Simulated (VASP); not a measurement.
# TiAl5 (P3m1) in VASP: further runs

Runs on TiAl5. Level: PBE. Tasks: relaxation of cell and atoms, single point.

Program: VASP 6.6.1. These are calculated values, not measurements. Logs are shortened: lines on timing, memory, paths and dates and some standing lists are left out, and cuts for length are marked.

### Step 1. The cell of the first run

It takes space group P3m1 (No. 156, trigonal). Conventional cell: a = 3.026 Å, b = 3.026 Å, c = 12.662 Å, α = 90.00°, β = 90.00°, γ = 120.00°. Within 3.7 Å of Ti (site symmetry 3m) lie 6 Al at 2.85 Å and 6 Ti at 3.03 Å. Within 3.5 Å of Al (site symmetry 3m) lie 12 Al at 2.69 to 3.03 Å. Within 3.5 Å of Al (site symmetry 3m) lie 9 Al at 2.69 to 3.03 Å and 3 Ti at 2.85 Å. Within 3.5 Å of Al (site symmetry 3m) lie 9 Al at 2.69 to 3.03 Å and 3 Ti at 2.85 Å. Al (site symmetry 3m) has 12 Al at 2.69 to 3.03 Å within 3.5 Å. Al (site symmetry 3m) has 12 Al at 2.69 to 3.03 Å within 3.5 Å.

The cell was generated, and may not be a known phase.

### Step 2. Relaxation of cell and atoms, PBE

Input file INCAR:

```
PREC     = Accurate       # precision mode
ENCUT    = 600            # plane-wave cutoff, eV
EDIFF    = 1E-6           # SCF threshold, eV
ISMEAR   = 0              # smearing method
SIGMA    = 0.1            # smearing width, eV
LREAL    = False          # projectors in reciprocal space
LASPH    = True           # aspherical terms in the spheres
NELM     = 80             # most SCF steps
ALGO     = Normal         # electronic algorithm
ISIF     = 3              # what is computed and relaxed
LWAVE    = False          # write WAVECAR
LCHARG   = False          # write CHGCAR
GGA      = PE             # functional
IBRION   = 2              # ionic algorithm
NSW      = 90             # ionic steps
EDIFFG   = -0.04          # ionic threshold
```

Input file KPOINTS:

```
regular mesh
0
Gamma
  6 6 2
```

Input file POSCAR:

```
TiAl5
1.0
    3.0263193000      0.0000000000      0.0000000000
   -1.5131596500      2.6208693900      0.0000000000
    0.0000000000      0.0000000000     12.6617081400
Ti Al
1 5
Direct
    0.6666666700      0.3333333300      0.3387037800
    0.0000000000      0.0000000000      0.0000000000
    0.3333333300      0.6666666700      0.1612962200
    0.3333333300      0.6666666700      0.5161113300
    0.6666666700      0.3333333300      0.6774075500
    0.3333333300      0.6666666700      0.8387037800
```

Potentials or basis: VASP PAW PBE potentials, release 64 (Ti_sv, Al).

The run is started by

```bash
$ cat potpaw_PBE.64/Ti_sv/POTCAR potpaw_PBE.64/Al/POTCAR > POTCAR
$ mpirun -np 1 vasp_std > vasp.out
```

OUTCAR:

```text
PREC = Accurate
   ENCUT = 600
   EDIFF = 1E-6
   ISMEAR = 0
   LREAL = False
   LASPH = True
   NELM = 80
   ISIF = 3
   GGA = PE
   IBRION = 2
   NSW = 90
   EDIFFG = -0.04

 ion  position               nearest neighbor table
   1  0.667  0.333  0.339-   4 2.85   4 2.85   4 2.85   3 2.85   3 2.85   3 2.85
   2  0.000  0.000  0.000-   3 2.69   6 2.69   3 2.69   6 2.69   3 2.69   6 2.69
   3  0.333  0.667  0.161-   2 2.69   2 2.69   2 2.69   1 2.85   1 2.85   1 2.85
   4  0.333  0.667  0.516-   5 2.69   5 2.69   5 2.69   1 2.85   1 2.85   1 2.85
   5  0.667  0.333  0.677-   4 2.69   4 2.69   4 2.69   6 2.69   6 2.69   6 2.69
   6  0.333  0.667  0.839-   2 2.69   2 2.69   2 2.69   5 2.69   5 2.69   5 2.69

  LATTYP: Found a hexagonal cell.
 ALAT       =     3.0263193000
 C/A-ratio  =     4.1838639234

  Lattice vectors:

 A1 = (   3.0263193000,   0.0000000000,   0.0000000000)
 A2 = (  -1.5131596500,   2.6208693900,   0.0000000000)
 A3 = (   0.0000000000,   0.0000000000,  12.6617081400)

Analysis of symmetry for initial positions (statically):
=====================================================================
 Subroutine PRICEL returns:
 Original cell was already a primitive cell.

 Routine SETGRP: Setting up the symmetry group for a
 hexagonal supercell.

 Subroutine GETGRP returns: Found  6 space group operations
 (whereof  6 operations were pure point group operations)
 out of a pool of 24 trial point group operations.

The static configuration has the point symmetry C_3v.

Analysis of symmetry for dynamics (positions and initial velocities):
=====================================================================
 Subroutine PRICEL returns:
 Original cell was already a primitive cell.

 Routine SETGRP: Setting up the symmetry group for a
 hexagonal supercell.

 Subroutine GETGRP returns: Found  6 space group operations
 (whereof  6 operations were pure point group operations)
 out of a pool of 24 trial point group operations.

The dynamic configuration has the point symmetry C_3v.

 Subroutine INISYM returns: Found  6 space group operations
 (whereof  6 operations are pure point group operations),
 and found     1 'primitive' translations

----------------------------------------------------------------------------------------

                                     Primitive cell

  volume of cell :     100.4274

  direct lattice vectors                    reciprocal lattice vectors
     3.026319300  0.000000000  0.000000000     0.330434399  0.190776390  0.000000000
    -1.513159650  2.620869390  0.000000000     0.000000000  0.381552779  0.000000000
     0.000000000  0.000000000 12.661708140     0.000000000  0.000000000  0.078978285

  length of vectors
     3.026319300  3.026319297 12.661708140     0.381552779  0.381552779  0.078978285

  position of ions in fractional coordinates (direct lattice)
     0.666666670  0.333333330  0.338703780
     0.000000000  0.000000000  0.000000000
     0.333333330  0.666666670  0.161296220
     0.333333330  0.666666670  0.516111330
     0.666666670  0.333333330  0.677407550
     0.333333330  0.666666670  0.838703780

  ion indices of the primitive-cell ions
   primitive index   ion index
                 1           1
                 2           2
                 3           3
                 4           4
                 5           5
                 6           6

----------------------------------------------------------------------------------------

 KPOINTS: regular mesh

Automatic generation of k-mesh.
 Grid dimensions read from file:
 generate k-points for:    6    6    2

 Generating k-lattice:

  Cartesian coordinates                     Fractional coordinates (reciprocal lattice)
     0.055072400  0.031796065  0.000000000     0.166666667  0.000000000  0.000000000
     0.000000000  0.063592130  0.000000000     0.000000000  0.166666667  0.000000000
     0.000000000  0.000000000  0.039489143     0.000000000  0.000000000  0.500000000

  Length of vectors
     0.063592130  0.063592130  0.039489143

  Shift w.r.t. Gamma in fractional coordinates (k-lattice)
     0.000000000  0.000000000  0.000000000

 Subroutine IBZKPT returns following result:
 ===========================================

 Found     14 irreducible k-points:

 Following reciprocal coordinates:
            Coordinates               Weight
  0.000000  0.000000  0.000000      1.000000
  0.166667 -0.000000  0.000000      6.000000
  0.333333 -0.000000  0.000000      6.000000
  0.500000 -0.000000  0.000000      3.000000
  0.166667  0.166667  0.000000      6.000000
  0.333333  0.166667  0.000000     12.000000
  0.333333  0.333333  0.000000      2.000000
  0.000000  0.000000  0.500000      1.000000
  0.166667 -0.000000  0.500000      6.000000
  0.333333 -0.000000  0.500000      6.000000
  0.500000 -0.000000  0.500000      3.000000
  0.166667  0.166667  0.500000      6.000000
  0.333333  0.166667  0.500000     12.000000
  0.333333  0.333333  0.500000      2.000000
   k-points           NKPTS =     14   k-points in BZ     NKDIM =     14   number of bands    NBANDS=     17
   number of dos      NEDOS =    301   number of ions     NIONS =      6
   total plane-waves  NPLWV =  62208
   dimension x,y,z NGX =    24 NGY =   24 NGZ =  108
   dimension x,y,z NGXF=    48 NGYF=   48 NGZF=  216
   ions per type =               1   5
   NGX,Y,Z   is equivalent  to a cutoff of  13.18, 13.18, 14.18 a.u.
   NGXF,Y,Z  is equivalent  to a cutoff of  26.37, 26.37, 28.36 a.u.
 SYSTEM =  unknown system
   PREC   = accura    normal or accurate (medium, high low for compatibility)
   ISTART =      0    job   : 0-new  1-cont  2-samecut
   ICHARG =      2    charge: 1-file 2-atom 10-const
   ISPIN  =      1    spin polarized calculation?
   LNONCOLLINEAR =      F non collinear calculations
   LSORBIT =      F    spin-orbit coupling
   LASPH  =      T    aspherical Exc in radial PAW
   ENCUT  =  600.0 eV  44.10 Ry    6.64 a.u.   6.04  6.04 25.29*2*pi/ulx,y,z
   NELM   =     80;   NELMIN=  2; NELMDL= -5     # of ELM steps
   EDIFF  = 0.1E-05   stopping-criterion for ELM
   LREAL  =      F    real-space projection
   EDIFFG = -.4E-01   stopping-criterion for IOM
   NSW    =     90    number of steps for IOM
   IBRION =      2    ionic relax: 0-MD 1-quasi-New 2-CG
   NFREE  =      1    steps in history (QN), initial steepest desc. (CG)
   ISIF   =      3    stress and relaxation
   ISYM   =      2    0-nonsym 1-usesym 2-fastsym
   POTIM  = 0.5000    time-step for ionic-motion
   TEBEG  =    0.0;   TEEND  =   0.0 temperature during run
   PSTRESS=    0.0 pullay stress
   NELECT =      27.0000    total number of electrons
   NUPDOWN=      -1.0000    fix difference up-down
   EMIN   =  10.00;   EMAX   =-10.00  energy-range for DOS
   EFERMI =   0.00;   METHOD = LEGACY
   ISMEAR =     0;   SIGMA  =   0.10  broadening in eV -4-tet -1-fermi 0-gaus
   EFERMI_NEDOS =   21; number of points for ismear=-14 and -15
   IALGO  =     38    algorithm
   IMIX   =      4    mixing-type and parameters
     AMIX     =   0.40;   BMIX     =  1.00
     AMIX_MAG =   1.60;   BMIX_MAG =  1.00
  volume/ion in A,a.u.               =      16.74       112.95
  Fermi-wavevector in a.u.,A,eV,Ry     =   1.056603  1.996691 15.189686  1.116410
  Thomas-Fermi vector in A             =   2.191845
   LORBIT       =      0    0 simple, 1 ext, 2 COOP (PROOUT), +10 PAW based schemes
   GGA     = PE    functional components
   LHFCALC =     F    Hartree Fock is set to
   AEXX    =    0.0000 exact exchange contribution
   IVDW    =     0    specifies the selected vdW correction
   LEPSILON=     F    determine dielectric tensor
   LRPA    =     F    only Hartree local field effects (RPA)
 conjugate gradient relaxation of ions
 non-spin polarized calculation
 Gauss-broadening in eV      SIGMA  =   0.10
  energy-cutoff  :      600.00
  volume of cell :      100.43
 maximum number of plane-waves:      3384
   NGX = 13   NGY = 13   NGZ = 51

--------------------------------------- Ionic step        1  -------------------------------------------

 number of electron      27.0000000 magnetization

 Free energy of the ion-electron system (eV)
  ---------------------------------------------------
  ext. energy  EPLUGINS =         0.00000000
  ---------------------------------------------------
  free energy    TOTEN  =       -26.46658593 eV

  energy without entropy =      -26.43732424  energy(sigma->0) =      -26.45195509

------------------------ aborting loop because EDIFF is reached ----------------------------------------

  FORCE on cell =-STRESS in cart. coord.  units (eV):
  Direction    XX          YY          ZZ          XY          YZ          ZX
  --------------------------------------------------------------------------------------
  -------------------------------------------------------------------------------------
  Total       -0.9784847     -0.9784847      5.3742697      0.0000000      0.0000000      0.0000000
  in kB      -15.6103343    -15.6103343     85.7388419      0.0000000      0.0000000      0.0000000
  external PRESSURE =      18.1727245 kB  Pullay stress =       0.0000000 kB
[... 101 lines left out ...]
  FREE ENERGIE OF THE ION-ELECTRON SYSTEM (eV)
  ---------------------------------------------------
  free  energy   TOTEN  =       -26.8537595242 eV

  energy  without entropy=      -26.8263861815  energy(sigma->0) =      -26.84007285

[... ionic steps 4 to 11 ...]

--------------------------------------- Ionic step       12  -------------------------------------------

 number of electron      27.0000003 magnetization

------------------------ aborting loop because EDIFF is reached ----------------------------------------

  FORCE on cell =-STRESS in cart. coord.  units (eV):
  Direction    XX          YY          ZZ          XY          YZ          ZX
  --------------------------------------------------------------------------------------
  -------------------------------------------------------------------------------------
  Total        0.0889894      0.0889894     -0.0791387      0.0000000      0.0000000     -0.0000000
  in kB        1.4280018      1.4280018     -1.2699297      0.0000000      0.0000000     -0.0000000
  external PRESSURE =       0.5286913 kB  Pullay stress =       0.0000000 kB
[... 65 lines left out ...]
  energy  without entropy=      -27.0439396667  energy(sigma->0) =      -27.05644190

--------------------------------------- Ionic step       14  -------------------------------------------

 number of electron      27.0000002 magnetization

 Free energy of the ion-electron system (eV)
  ---------------------------------------------------
  ext. energy  EPLUGINS =         0.00000000
  ---------------------------------------------------
  free energy    TOTEN  =       -27.06934610 eV

  energy without entropy =      -27.04405427  energy(sigma->0) =      -27.05670019

 E-fermi :   7.9327     XC(G=0): -10.4162

 val. band max:        7.8779794625   @ k =   0.5000  -0.0000   0.5000
 cond. band min:       7.9348634499   @ k =   0.3333  -0.0000   0.5000
 fundamental gap:      0.0568839874
 Fermi energy:         7.9327426850

 k-point     1 :       0.0000    0.0000    0.0000
  band No.  band energies     occupation
      1     -48.6463      2.00000
      2     -25.0358      2.00000
      3     -24.5257      2.00000
      4     -24.5257      2.00000
      5      -2.8385      2.00000
      6      -2.1967      2.00000
[... 9 lines left out ...]
     16      10.5310      0.00000
     17      10.5310      0.00000
[... 291 lines left out ...]
  FREE ENERGIE OF THE ION-ELECTRON SYSTEM (eV)
  ---------------------------------------------------
  free  energy   TOTEN  =       -27.0693461017 eV

  energy  without entropy=      -27.0440542708  energy(sigma->0) =      -27.05670019

 reached required accuracy - stopping structural energy minimisation
```

Wall time 4.4 min (1 thread of Intel Xeon Platinum 8488C (Sapphire Rapids), shared host); peak memory 0.25 GiB.

Results:

```yaml
Free_energy: -27.0693 eV
Relaxed_volume: 16.66 Å³/atom
Relaxed_cell: a = 2.868 Å, b = 2.868 Å, c = 14.035 Å, α = 90.00°, β = 90.00°, γ = 120.00°
Space_group_after_relaxing_to_0.1_Å: P3m1 (No. 156)
Energy_gained_by_relaxing: 100.5 meV/atom
Ionic_steps: 14
Pressure_after_relaxing: 0.0 GPa
Largest_force_after_relaxing: 0.014 eV/Å
Band_gap_on_the_k_mesh: zero (an odd number of electrons rules out a gap without spin polarisation)
```

Forces in eV/Å, atoms in the order of the input:
```
Ti   0.000  0.000 -0.009
Al   0.000  0.000  0.014
Al   0.000  0.000 -0.005
Al   0.000  0.000 -0.002
Al   0.000  0.000 -0.006
Al   0.000  0.000  0.008
```

Step by step:
```tsv
step	energy change (eV)	largest force (eV/Å)	pressure (GPa)	volume (Å³)
1	0.0000	0.9746	1.82	100.43
2	-0.2480	0.6652	-1.57	103.13
3	-0.3872	0.5097	-4.17	105.88
4	-0.5546	0.4389	-1.16	101.12
5	-0.5620	0.4259	-0.08	99.78
6	-0.5624	0.4275	-0.27	100.02
7	-0.5777	0.3397	0.04	99.65
8	-0.5862	0.1643	0.93	98.78
9	-0.5957	0.1019	0.19	99.66
10	-0.5977	0.1253	-0.37	100.35
11	-0.6010	0.0998	-0.12	100.04
12	-0.6016	0.0851	0.05	99.84
13	-0.6024	0.0502	0.04	99.89
14	-0.6028	0.0143	0.02	99.95
```

Final structure:
```
Ti Al
1.0
     2.86759    0.00000    0.00000
    -1.43380    2.48341    0.00000
     0.00000    0.00000   14.03496
Ti Al
1 5
Direct
  0.66667 0.33333 0.33975
  0.00000 0.00000 0.00732
  0.33333 0.66667 0.17490
  0.33333 0.66667 0.50258
  0.66667 0.33333 0.66835
  0.33333 0.66667 0.83931
```

Caveat: the k points lie up to 0.42 Å⁻¹ apart in the final cell, too coarse for converged energies and pressures of a metal; the highest band isn't always empty, so the run may have too few bands.

### Step 3. Single point, PBE, collinear spin

This run uses another cell than the first one, of 16.60 Å³/atom.

Input file INCAR:

```
SYSTEM = TiAl5
PREC = Accurate
ENCUT = 520
EDIFF = 1E-7
ISMEAR = 0
SIGMA = 0.1
LREAL = .FALSE.
LASPH = .TRUE.
NELM = 150
ALGO = Normal
ISIF = 2
LWAVE = .FALSE.
LCHARG = .TRUE.
ISPIN = 2
MAGMOM = 1 0 0 0 0 0
LORBIT = 11
LMAXMIX = 4
GGA = PE
LELF = .TRUE.
LVHAR = .TRUE.
NBANDS = 26
```

Input file KPOINTS:

```
regular mesh
0
G
  6 6 2
  0 0 0
```

Input file POSCAR:

```
TiAl5
1.0
    2.8643190692      0.0000000000      0.0000000000
   -1.4321595346      2.4805730785      0.0000000000
    0.0000000000      0.0000000000     14.0196596277
Ti Al
1 5
Direct
    0.6666666667      0.3333333333      0.3395679730
    0.0000000000      0.0000000000      0.0071195161
    0.3333333333      0.6666666667      0.1748718051
    0.3333333333      0.6666666667      0.5027626760
    0.6666666667      0.3333333333      0.6686774184
    0.3333333333      0.6666666667      0.8392232712
```

Potentials or basis: VASP PAW PBE potentials, release 64 (Ti_sv, Al).

The run is started by

```bash
$ cat potpaw_PBE.64/Ti_sv/POTCAR potpaw_PBE.64/Al/POTCAR > POTCAR
$ mpirun -np 1 vasp_std > vasp.out
```

OUTCAR:

```text
SYSTEM = TiAl5
   PREC = Accurate
   ENCUT = 520
   EDIFF = 1E-7
   ISMEAR = 0
   LREAL = .FALSE.
   LASPH = .TRUE.
   NELM = 150
   ISIF = 2
   ISPIN = 2
   LORBIT = 11
   GGA = PE

 ion  position               nearest neighbor table
   1  0.667  0.333  0.340-   4 2.82   4 2.82   4 2.82   3 2.84   3 2.84   3 2.84
   2  0.000  0.000  0.007-   3 2.88   3 2.88   3 2.88   6 2.88   6 2.88   6 2.88
   3  0.333  0.667  0.175-   1 2.84   1 2.84   1 2.84   2 2.88   2 2.88   2 2.88
   4  0.333  0.667  0.503-   1 2.82   1 2.82   1 2.82   5 2.85   5 2.85   5 2.85
   5  0.667  0.333  0.669-   4 2.85   4 2.85   4 2.85   6 2.91   6 2.91   6 2.91
   6  0.333  0.667  0.839-   2 2.88   2 2.88   2 2.88   5 2.91   5 2.91   5 2.91
[... 1015 lines left out ...]
      1.43216      0.82686      4.76063         0.000000      0.000000      0.001804
      0.00000      0.00000      0.09981        -0.000000     -0.000000      0.001257
     -0.00000      1.65372      2.45164         0.000000     -0.000000      0.005071
     -0.00000      1.65372      7.04856        -0.000000     -0.000000     -0.001528
      1.43216      0.82686      9.37463        -0.000000     -0.000000     -0.011509
     -0.00000      1.65372     11.76562        -0.000000     -0.000000      0.004905
 -----------------------------------------------------------------------------------
    total drift:                               -0.000000      0.000000      0.000134

  FREE ENERGIE OF THE ION-ELECTRON SYSTEM (eV)
  ---------------------------------------------------
  free  energy   TOTEN  =       -27.0722837280 eV

  energy  without entropy=      -27.0455040924  energy(sigma->0) =      -27.05889391

 total charge

# of ion       s       p       d       tot
------------------------------------------
    1        2.221   6.127   1.931  10.279
    2        0.434   0.334   0.000   0.768
    3        0.432   0.356   0.000   0.787
    4        0.434   0.357   0.000   0.791
    5        0.430   0.336   0.000   0.766
    6        0.446   0.314   0.000   0.760
--------------------------------------------------
tot          4.397   7.824   1.931  14.152

 magnetization (x)

# of ion       s       p       d       tot
------------------------------------------
    1       -0.000  -0.000  -0.000  -0.000
    2        0.000   0.000   0.000   0.000
    3       -0.000   0.000   0.000   0.000
    4        0.000   0.000   0.000   0.000
    5        0.000   0.000   0.000   0.000
    6        0.000   0.000   0.000   0.000
--------------------------------------------------
tot          0.000   0.000  -0.000  -0.000
```

OSZICAR:

```text
N       E                     dE             d eps       ncg     rms          rms(c)
DAV:   1     0.153733860992E+03    0.15373E+03   -0.11105E+04  1456   0.930E+02
DAV:   2    -0.117774828740E+02   -0.16551E+03   -0.15726E+03  1498   0.245E+02
DAV:   3    -0.273924962147E+02   -0.15615E+02   -0.15188E+02  2446   0.619E+01
DAV:   4    -0.283538769686E+02   -0.96138E+00   -0.95862E+00  1960   0.127E+01
[... 15 lines left out ...]
DAV:  20    -0.270722797024E+02   -0.16225E-04   -0.85125E-05  1784   0.287E-02    0.738E-03
DAV:  21    -0.270722828643E+02   -0.31619E-05   -0.18335E-05  1998   0.147E-02    0.367E-03
DAV:  22    -0.270722835669E+02   -0.70265E-06   -0.29793E-06  1882   0.635E-03    0.213E-03
DAV:  23    -0.270722836764E+02   -0.10950E-06   -0.17607E-07  1430   0.230E-03    0.146E-03
DAV:  24    -0.270722837280E+02   -0.51558E-07   -0.93280E-08  1040   0.144E-03
   1 F= -.27072284E+02 E0= -.27058894E+02  d E =-.267796E-01  mag=    -0.0001
```

Run time: 2.2 min. Hardware: 1 thread of Intel Xeon Platinum 8488C (Sapphire Rapids), shared host; peak memory 0.3 GiB.

Results:

| Property | Result |
| --- | --- |
| Free energy | -27.0723 eV |
| Pressure | 0.2 GPa |
| Largest force | 0.012 eV/Å |
| Net moment | 0.00 μB per cell |
| Valence electrons inside the program's atomic spheres | Ti 10.28; Al 0.77, 0.79, 0.76 (equal values listed once) |

Forces on the atoms (eV/Å):
```
Ti   0.000  0.000  0.002
Al   0.000  0.000  0.001
Al   0.000  0.000  0.005
Al   0.000  0.000 -0.002
Al   0.000  0.000 -0.012
Al   0.000  0.000  0.005
```

Stress tensor (GPa, compression positive):
```
0.20 0.00 0.00
0.00 0.20 0.00
0.00 0.00 0.34
```

Caveat: the k points lie up to 0.42 Å⁻¹ apart.

(Continued in part 2 of 2.)

The gap in the log of VASP goes by the Fermi energy; the results here count the filled bands.
